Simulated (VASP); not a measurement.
# How thick must a slab of Pb(111) be?, part 5 of 7 (continued)

How many layers does a slab of Pb(111) need before surface energy, work function and relaxation settle?

VASP 6.6.1; PBE; plane waves and PAW (Pb).

So far. Step 12 (Relaxing the slab, layers 8): The run ended after 18 ionic steps, 0.033 eV below its first step, once the forces on the free atoms met EDIFFG = -0.01. Step 13 (The vacuum level, layers 8): The vacuum level lies 3.83 eV above the Fermi level at the upper face; both faces agree, as the slab has next to no dipole.

### Step 15. The vacuum level, layers 9

Changes to INCAR since step 14:

```diff
@@ -15,7 +15,6 @@
 KPAR = 4
-IBRION = 2
-NSW = 50
-ISIF = 2
-EDIFFG = -0.01
-POTIM = 0.4
-MAXMIX = 40
+IDIPOL = 3
+LDIPOL = .TRUE.
+DIPOL = 0.5 0.5 0.5
+LVHAR = .TRUE.
+LVACPOTAV = .TRUE.
```

POSCAR

```
Pb
1.0
    3.5566619275      0.0000000000      0.0000000000
    1.7783309637      3.0801595819      0.0000000000
    0.0000000000      0.0000000000     38.2320184263
Pb
9
Direct
    0.3333333300      0.3333333300      0.1989711201
    0.6666666700      0.6666666700      0.2707253897
    0.0000000000      0.0000000000      0.3470428466
    0.3333333300      0.3333333300      0.4237308215
    0.6666666700      0.6666666700      0.5000000000
    0.0000000000      0.0000000000      0.5762691785
    0.3333333300      0.3333333300      0.6529571534
    0.6666666700      0.6666666700      0.7292746103
    0.0000000000      0.0000000000      0.8010288799
```

KPOINTS is that of step 14.

The run is started by

```
$ mpirun -np 4 vasp_std
```

Output:

```text
[... set-up lines as in an earlier step ...]
 entering main loop
       N       E                     dE             d eps       ncg     rms          rms(c)
DAV:   1     0.151079288862E+03    0.15108E+03   -0.83415E+03  1026   0.664E+02
DAV:   2    -0.134923323866E+02   -0.16457E+03   -0.15698E+03  1359   0.125E+02
DAV:   3    -0.309969670267E+02   -0.17505E+02   -0.17186E+02  1258   0.465E+01
DAV:   4    -0.318912264585E+02   -0.89426E+00   -0.88833E+00  1558   0.105E+01
[...]
RMM:  22    -0.317491163271E+02   -0.55432E-05   -0.26576E-07   649   0.126E-03    0.239E-04
RMM:  23    -0.317491181498E+02   -0.18227E-05   -0.14086E-07   601   0.113E-03    0.173E-04
RMM:  24    -0.317491183128E+02   -0.16296E-06   -0.30227E-08   489   0.971E-04
 [... a notice as in an earlier step ...]

 [... a notice as in an earlier step ...]

   1 F= -.31749118E+02 E0= -.31747574E+02  d E =-.463433E-02
```

The job ended after 15 s (4 MPI ranks; peak memory 0.94 GiB).

From OUTCAR (step 15):

```text
  Total       -0.3597032     -0.3597032     -0.2356599      0.0000000      0.0000000      0.0000000
  in kB       -1.3759792     -1.3759792     -0.9014742      0.0000000      0.0000000      0.0000000
  external PRESSURE =      -1.2178108 kB  Pullay stress =       0.0000000 kB

 POSITION                                       TOTAL-FORCE (eV/Angst)
 -----------------------------------------------------------------------------------
      1.77833      1.02672      7.60707        -0.000000      0.000000      0.006396
      3.55666      2.05344     10.35038         0.000000      0.000000      0.001756
      0.00000      0.00000     13.26815        -0.000000      0.000000      0.003285
      1.77833      1.02672     16.20008        -0.000000     -0.000000      0.003008
      3.55666      2.05344     19.11601        -0.000000     -0.000000      0.000000
      0.00000      0.00000     22.03193         0.000000      0.000000     -0.003008
      1.77833      1.02672     24.96387         0.000000     -0.000000     -0.003285
      3.55666      2.05344     27.88164        -0.000000     -0.000000     -0.001756
      0.00000      0.00000     30.62495         0.000000      0.000000     -0.006396
 -----------------------------------------------------------------------------------
    total drift:                                0.000000      0.000000     -0.000055

  FREE ENERGIE OF THE ION-ELECTRON SYSTEM (eV)
  ---------------------------------------------------
  free  energy   TOTEN  =       -31.7491183128 eV

  energy  without entropy=      -31.7444839864  energy(sigma->0) =      -31.74757354

[... 2 parts as in an earlier step ...]

[... 1 further part left out ...]
[key lines of the parts left out:]
E-fermi :   1.9871
```

The program warns that the highest band is occupied in this run, so too few bands may distort its numbers.

The vacuum level lies 3.69 eV above the Fermi level at the upper face; both faces agree, as the slab has next to no dipole.

The program found no field-free point at its default tolerance, but its printed level agrees with the flat part of the planar average.

### Step 16. Surface relaxation, layers 10

System of this step: Pb(111). The cell holds 10 atoms: 10 Pb. Cell: a = 3.557 Å, b = 3.557 Å, c = 41.136 Å, α = 90.0°, β = 90.0°, γ = 60.0°. It derives from Pb. 10 layers of fcc Pb, cut at this functional's lattice. Vacuum lies along c.

INCAR

```
SYSTEM = Pb
PREC = Normal
ENCUT = 320
EDIFF = 1E-06
NELM = 120
ISMEAR = 1
SIGMA = 0.15
LREAL = .FALSE.
ALGO = Fast
GGA = PE
NBANDS = 30
LORBIT = 11
LWAVE = .FALSE.
LCHARG = .FALSE.
KPAR = 4
IBRION = 2
NSW = 50
ISIF = 2
EDIFFG = -0.01
POTIM = 0.4
MAXMIX = 40
```

POSCAR

```
Pb
1.0
    3.5566619275      0.0000000000      0.0000000000
    1.7783309637      3.0801595819      0.0000000000
    0.0000000000      0.0000000000     41.1360207296
Pb
10
Direct
    0.0000000000      0.0000000000      0.1823219600
    0.3333333300      0.3333333300      0.2529170800
    0.6666666700      0.6666666700      0.3235122000
    0.0000000000      0.0000000000      0.3941073200
    0.3333333300      0.3333333300      0.4647024400
    0.6666666700      0.6666666700      0.5352975600
    0.0000000000      0.0000000000      0.6058926800
    0.3333333300      0.3333333300      0.6764878000
    0.6666666700      0.6666666700      0.7470829200
    0.0000000000      0.0000000000      0.8176780400
```

KPOINTS is that of step 15.

The run is started by

```
$ mpirun -np 4 vasp_std
```

Output:

```text
[banner, memory and clock lines left out]
running    4 mpi-ranks, on    1 nodes
[...]
LDA part: xc-table for (Slater+PW92), standard interpolation
 POSCAR, INCAR and KPOINTS ok, starting setup
[...]
entering main loop
       N       E                     dE             d eps       ncg     rms          rms(c)
DAV:   1     0.163673716488E+03    0.16367E+03   -0.91613E+03  1148   0.664E+02
DAV:   2    -0.151684757325E+02   -0.17884E+03   -0.17122E+03  1568   0.123E+02
DAV:   3    -0.344942674279E+02   -0.19326E+02   -0.18921E+02  1446   0.459E+01
DAV:   4    -0.354107979658E+02   -0.91653E+00   -0.91112E+00  1710   0.102E+01
[...]
RMM:  24    -0.352774667647E+02   -0.27981E-04   -0.14680E-06   791   0.237E-03    0.416E-03
RMM:  25    -0.352774808160E+02   -0.14051E-04   -0.64566E-07   580   0.154E-03    0.414E-03
RMM:  26    -0.352774816412E+02   -0.82524E-06   -0.13364E-08   435   0.101E-03
 [... a notice as in an earlier step ...]

   1 F= -.35277482E+02 E0= -.35276845E+02  d E =-.352775E+02
[... from here on, the cycles between the ionic steps are left out ...]
   2 F= -.35284311E+02 E0= -.35283754E+02  d E =-.682958E-02
   3 F= -.35299343E+02 E0= -.35298924E+02  d E =-.218613E-01
   4 F= -.35302596E+02 E0= -.35301957E+02  d E =-.251139E-01
   5 F= -.35305800E+02 E0= -.35305337E+02  d E =-.283183E-01
   6 F= -.35305805E+02 E0= -.35305334E+02  d E =-.283231E-01
   7 F= -.35306465E+02 E0= -.35305996E+02  d E =-.659775E-03
   8 F= -.35307610E+02 E0= -.35307136E+02  d E =-.180562E-02
   9 F= -.35307717E+02 E0= -.35307235E+02  d E =-.191216E-02
  10 F= -.35308169E+02 E0= -.35307735E+02  d E =-.452255E-03
  11 F= -.35308716E+02 E0= -.35308352E+02  d E =-.998923E-03
  12 F= -.35309125E+02 E0= -.35308830E+02  d E =-.408697E-03
  13 F= -.35309571E+02 E0= -.35309446E+02  d E =-.855642E-03
  14 F= -.35309906E+02 E0= -.35309839E+02  d E =-.334926E-03
  15 F= -.35310292E+02 E0= -.35310385E+02  d E =-.720061E-03
  16 F= -.35310639E+02 E0= -.35310755E+02  d E =-.347156E-03
  17 F= -.35311243E+02 E0= -.35311367E+02  d E =-.951098E-03
  18 F= -.35311216E+02 E0= -.35311290E+02  d E =-.924183E-03
[...]
reached required accuracy - stopping structural energy minimisation
```

Wall time 2.2 min (4 MPI ranks); peak memory 1.1 GiB.

Parts of OUTCAR (step 16):

```text
  Total       -1.4937245     -1.4937245     -0.2104869      0.0000000      0.0000000      0.0000000
  in kB       -5.3105930     -5.3105930     -0.7483377      0.0000000      0.0000000      0.0000000
  external PRESSURE =      -3.7898412 kB  Pullay stress =       0.0000000 kB

 POSITION                                       TOTAL-FORCE (eV/Angst)
 -----------------------------------------------------------------------------------
      0.00000      0.00000      7.43524         0.000000      0.000000      0.006810
      1.77833      1.02672     10.21492        -0.000000     -0.000000     -0.004976
      3.55666      2.05344     13.19229        -0.000000     -0.000000      0.008485
      0.00000      0.00000     16.11797         0.000000      0.000000      0.003617
      1.77833      1.02672     19.11115         0.000000     -0.000000     -0.009706
      3.55666      2.05344     22.02487        -0.000000      0.000000      0.009706
      0.00000      0.00000     25.01805         0.000000     -0.000000     -0.003617
      1.77833      1.02672     27.94373         0.000000     -0.000000     -0.008485
      3.55666      2.05344     30.92110         0.000000      0.000000      0.004976
      0.00000      0.00000     33.70078         0.000000      0.000000     -0.006810
 -----------------------------------------------------------------------------------
    total drift:                               -0.000000     -0.000000      0.000000

  FREE ENERGIE OF THE ION-ELECTRON SYSTEM (eV)
  ---------------------------------------------------
  free  energy   TOTEN  =       -35.3112157201 eV

  energy  without entropy=      -35.3114378147  energy(sigma->0) =      -35.31128975

[... 1 part as in an earlier step ...]

[... 3 further parts left out ...]
[key lines of the parts left out:]
E-fermi :   2.1105
```

The run ended after 18 ionic steps, 0.034 eV below its first step, once the forces on the free atoms met EDIFFG = -0.01.

The program warns that the highest band is occupied in this run, so too few bands may distort its numbers.

### Step 17. The vacuum level, layers 10

Changes to INCAR since step 16:

```diff
@@ -15,7 +15,6 @@
 KPAR = 4
-IBRION = 2
-NSW = 50
-ISIF = 2
-EDIFFG = -0.01
-POTIM = 0.4
-MAXMIX = 40
+IDIPOL = 3
+LDIPOL = .TRUE.
+DIPOL = 0.5 0.5 0.5
+LVHAR = .TRUE.
+LVACPOTAV = .TRUE.
```

POSCAR

```
Pb
1.0
    3.5566619275      0.0000000000      0.0000000000
    1.7783309637      3.0801595819      0.0000000000
    0.0000000000      0.0000000000     41.1360207296
Pb
10
Direct
    0.0000000000      0.0000000000      0.1807475689
    0.3333333300      0.3333333300      0.2483205270
    0.6666666700      0.6666666700      0.3206992658
    0.0000000000      0.0000000000      0.3918212362
    0.3333333300      0.3333333300      0.4645842372
    0.6666666700      0.6666666700      0.5354157628
    0.0000000000      0.0000000000      0.6081787638
    0.3333333300      0.3333333300      0.6793007342
    0.6666666700      0.6666666700      0.7516794730
    0.0000000000      0.0000000000      0.8192524311
```

KPOINTS is that of step 16.

The run is started by

```
$ mpirun -np 4 vasp_std
```

Output:

```text
[... set-up lines as in an earlier step ...]
 entering main loop
       N       E                     dE             d eps       ncg     rms          rms(c)
DAV:   1     0.162945236627E+03    0.16295E+03   -0.91581E+03  1148   0.664E+02
DAV:   2    -0.150463290029E+02   -0.17799E+03   -0.17024E+03  1558   0.123E+02
DAV:   3    -0.344857162315E+02   -0.19439E+02   -0.19060E+02  1450   0.461E+01
DAV:   4    -0.354326151079E+02   -0.94690E+00   -0.93749E+00  1732   0.104E+01
[...]
RMM:  22    -0.353112083520E+02   -0.70404E-05   -0.30144E-07   715   0.128E-03    0.694E-04
RMM:  23    -0.353112125219E+02   -0.41699E-05   -0.31198E-07   710   0.126E-03    0.330E-04
RMM:  24    -0.353112130437E+02   -0.52179E-06   -0.32384E-08   546   0.915E-04
 [... a notice as in an earlier step ...]

 [... a notice as in an earlier step ...]

   1 F= -.35311213E+02 E0= -.35311287E+02  d E =0.221523E-03
```

Run time: 19 s. Hardware: 4 MPI ranks; peak memory 1 GiB.

OUTCAR, selected parts (step 17):

```text
  Total       -1.4960869     -1.4960869     -0.2097205      0.0000000      0.0000000      0.0000000
  in kB       -5.3189916     -5.3189916     -0.7456129      0.0000000      0.0000000      0.0000000
  external PRESSURE =      -3.7945321 kB  Pullay stress =       0.0000000 kB

 POSITION                                       TOTAL-FORCE (eV/Angst)
 -----------------------------------------------------------------------------------
      0.00000      0.00000      7.43524         0.000000      0.000000      0.006494
      1.77833      1.02672     10.21492        -0.000000      0.000000     -0.005073
      3.55666      2.05344     13.19229         0.000000      0.000000      0.008359
      0.00000      0.00000     16.11797         0.000000      0.000000      0.003416
      1.77833      1.02672     19.11115        -0.000000     -0.000000     -0.009484
      3.55666      2.05344     22.02487        -0.000000      0.000000      0.009484
      0.00000      0.00000     25.01805         0.000000      0.000000     -0.003416
      1.77833      1.02672     27.94373        -0.000000     -0.000000     -0.008359
      3.55666      2.05344     30.92110         0.000000     -0.000000      0.005073
      0.00000      0.00000     33.70078         0.000000      0.000000     -0.006494
 -----------------------------------------------------------------------------------
    total drift:                                0.000000     -0.000000      0.000000

  FREE ENERGIE OF THE ION-ELECTRON SYSTEM (eV)
  ---------------------------------------------------
  free  energy   TOTEN  =       -35.3112130437 eV

  energy  without entropy=      -35.3114345668  energy(sigma->0) =      -35.31128688

[... 2 parts as in an earlier step ...]

[... 1 further part left out ...]
[key lines of the parts left out:]
E-fermi :   2.1107
```

The planar average of the electrostatic potential oscillates, so the rows of the table below give means over windows of 2.97 Å about each position, cut where the curve ends. Its maxima inside the range that stand out by 2 % of the span (Å: eV): 8.8: 1.20, 11.7: 1.74, 14.6: 1.62, 17.6: 1.76, 20.6: 1.58, 23.5: 1.76, 26.5: 1.62, 29.5: 1.74, 32.3: 1.20. Its minima: 7.4: -10.1, 10.2: -10.1, 13.1: -10.2, 16.1: -10.2, 19.1: -10.2, 22.1: -10.2, 25.0: -10.2, 28.0: -10.2, 31.0: -10.1, 33.7: -10.1.

Zero at the Fermi level. Planar average of the electrostatic potential against height; means over each step:

```csv
height (Å),planar average of the electrostatic potential (eV)
1.49,3.83
4.46,3.66
7.42,-4.33
10.39,-4.41
13.36,-4.43
16.33,-4.40
19.30,-4.44
22.27,-4.41
25.24,-4.43
28.21,-4.40
31.18,-4.56
34.15,-3.94
37.12,3.77
40.09,3.83
```

The program warns that the highest band is occupied in this run, so too few bands may distort its numbers.

The vacuum level lies 3.83 eV above the Fermi level at the upper face; both faces agree, as the slab has next to no dipole.

The program found no field-free point at its default tolerance, but its printed level agrees with the flat part of the planar average.

### A check: too few bands

Step 14, named below, is in an earlier part.

The log of the relaxation in step 14 has this warning:

```text
|     Your highest band is occupied at some k-points! Unless you are          |
|     performing a calculation for an insulator or semiconductor, without     |
|     unoccupied bands, you have included TOO FEW BANDS!! Please increase     |
|     the parameter NBANDS in file INCAR to ensure that the highest band      |
|     is unoccupied at all k-points. It is always recommended to include      |
|     a few unoccupied bands to accelerate the convergence of                 |
|     molecular-dynamics runs (even for insulators or semiconductors),        |
|     since the presence of unoccupied bands improves wavefunction            |
|     prediction and helps to suppress 'band-crossings'.                      |
```

With 27 bands, the top one holds electrons at some k points. With no empty band above it, the run can't tell whether further states should hold some too. If they should, the Fermi level and all that follows from it are off.

The rerun has more bands. Changes to INCAR:

```diff
-NBANDS = 27
+NBANDS = 48
```

The runs of the test:

| run | bands | energy (eV) | Fermi energy (eV) | wall time |
| --- | --- | --- | --- | --- |
| first run | 27 | -31.7476 | 1.987 | 73 s |
| the same again | 27 | -31.7476 | 1.987 | 3 min |
| test | 40 | -31.7476 | 1.987 | 4.5 min |
| rerun | 48 | -31.7476 | 1.986 | 6.5 min |

The last two rows agree within 0.001 eV, so these results are converged in this setting to about that. The warning on the bands is gone from the rerun's log. The first run was on 4 MPI ranks of Intel Xeon 6975P-C (Granite Rapids), shared host. The new runs used another build of VASP 6.6.1, on 4 MPI ranks of AMD EPYC (Zen 3) in a virtual machine, shared host.

The Fermi energy goes from 1.987 to 1.986 eV. The other numbers above are still those of the first settings.

### Rerun: too few bands

The log of the work-function run in step 17 has this warning:

```text
|     Your highest band is occupied at some k-points! Unless you are          |
|     performing a calculation for an insulator or semiconductor, without     |
|     unoccupied bands, you have included TOO FEW BANDS!! Please increase     |
|     the parameter NBANDS in file INCAR to ensure that the highest band      |
|     is unoccupied at all k-points. It is always recommended to include      |
|     a few unoccupied bands to accelerate the convergence of                 |
|     molecular-dynamics runs (even for insulators or semiconductors),        |
|     since the presence of unoccupied bands improves wavefunction            |
|     prediction and helps to suppress 'band-crossings'.                      |
```

With 30 bands, the top one holds electrons at some k points. With no empty band above it, the run can't tell whether further states should hold some too. If they should, the Fermi level and all that follows from it are off.

The log of the same run has this warning:

```text
|     Did not find any points to average over, which means that no vacuum     |
|     field-free region was found. Please increase the size of  your cell     |
|     in the dimension of the dipole correction to obtain accurate            |
|     workfunction values.                                                    |
```

Levels are measured from the potential in the vacuum, so it has to be flat there. Widening the vacuum shows whether it was wide enough.

The rerun has more bands and has 16 Å more vacuum, with the slab unchanged. Changes to INCAR:

```diff
-NBANDS = 30
+NBANDS = 48
```

The runs of the test:

| run | bands | cell height (Å) | work function, upper face (eV) | wall time |
| --- | --- | --- | --- | --- |
| first run | 30 | 41.1 | 3.833 | 19 s |
| the same again | 30 | 41.1 | 3.833 | 48 s |
| test | 40 | 49.1 | 3.834 | 57 s |
| rerun | 48 | 57.1 | 3.834 | 94 s |

The last step of the series changes these results by at most 0.001 eV, which is about how well the rerun is converged in these settings. The warning on the bands is gone from the rerun's log. The rerun's log still has the warning on the vacuum. The first run was on 4 MPI ranks of Intel Xeon 6975P-C (Granite Rapids), shared host. The new runs used another build of VASP 6.6.1, on 4 MPI ranks of AMD EPYC (Zen 3) in a virtual machine, shared host.

The work function at the upper face goes from 3.833 to 3.834 eV (0.0 %). The other numbers above are still those of the first settings.

(Part 5 of 7 ends here.)

[Lines on the potential files, build, host, timing and source positions are cut from VASP's logs without a mark.]

[Logs are printed without paths, hosts, clocks, repeated set-up lines and the standing remarks that a program may print on its own settings, such as how far it seeks lower states.]

[Hosts, paths, dates, database ids (printed as entryN), source tags and the programs' standing remarks are cut or masked in the printed files.]

[Runs that stopped without an error message from VASP are left out.]

[In band tables of VASP the shares of atoms and orbitals are scaled to a sum of 1 inside the atoms' spheres.]
